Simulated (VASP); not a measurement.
The system is Sn3As.

```
CELL_PARAMETERS angstrom
0.00000 3.94844 3.94844
3.94844 0.00000 3.94844
3.94844 3.94844 0.00000
ATOMIC_POSITIONS crystal
Sn 0.75000 0.75000 0.75000
Sn 0.50000 0.50000 0.50000
Sn 0.25000 0.25000 0.25000
As 0.00000 0.00000 0.00000
```

- Program: VASP 6.6.1
- Task: relaxation of cell and atoms
- Functional: PBE
- Potentials or basis: VASP PAW PBE potentials, release 64 (Sn_d, As)
- Cutoff: 600 eV
- k mesh: 4 × 4 × 4
- Occupations: gaussian, width 0.1 eV
- Spin: no spin polarisation

At the start: pressure -7.1 GPa; volume 30.78 Å³/atom.

**Question.** How do energy, volume and symmetry change on relaxing?

**Answer.** Over 3 steps the energy falls by 171.4 meV/atom and the volume is 24.73 Å³/atom (-19.6 %); space group Fm-3m (No. 225, to 0.05 Å).

The path:
```tsv
step	energy change (eV)	largest force (eV/Å)	pressure (GPa)	volume (Å³)
1	0.0000	0.0000	-7.05	123.11
2	-0.6804	0.0000	-0.94	100.52
3	-0.6855	0.0000	-0.08	98.94
```

Final structure:
```yaml
crystal:
  lattice:
    - [0.00000, 3.67093, 3.67093]
    - [3.67093, 0.00000, 3.67093]
    - [3.67093, 3.67093, 0.00000]
  atoms:
    - { symbol: Sn, position: [0.75000, 0.75000, 0.75000] }
    - { symbol: Sn, position: [0.50000, 0.50000, 0.50000] }
    - { symbol: Sn, position: [0.25000, 0.25000, 0.25000] }
    - { symbol: As, position: [0.00000, 0.00000, 0.00000] }
```

Caveat: the volume moved by over 15 % at a fixed basis, so the end points are rough.

The PBE cell relaxation behind this (4 atoms in its input) took 86 s of wall time on one MPI rank of virtual AMD Turin. Command: `mpirun -np 1 vasp_std > vasp.out`. The host was shared, so the time is rough.

Follow-up:

There is a warning in the output of the VASP run above:

```
Your highest band is occupied at some k-points! Unless you are
performing a calculation for an insulator or semiconductor, without
unoccupied bands, you have included TOO FEW BANDS!! Please increase
the parameter NBANDS in file INCAR to ensure that the highest band
is unoccupied at all k-points. It is always recommended to include
a few unoccupied bands to accelerate the convergence of
molecular-dynamics runs (even for insulators or semiconductors),
since the presence of unoccupied bands improves wavefunction
prediction and helps to suppress 'band-crossings'.
```

With 28 bands the highest one wasn't always empty. A run without an empty band can't tell whether further states should be occupied, and if they should, its results are off.

So the calculation was run again with this line in the INCAR, all else as before:

```
NBANDS = 40
```

The warning no longer appears.

|  | first run | second run |
| --- | --- | --- |
| relaxed volume per atom (Å³) | 24.73 | 24.74 |

Here the values hardly move, which could only be known by checking.

Both runs used VASP 6.6.1, the later one in a build with local bug fixes. The second took 110 s on one core of an Intel Xeon 6975P-C, on a shared host.
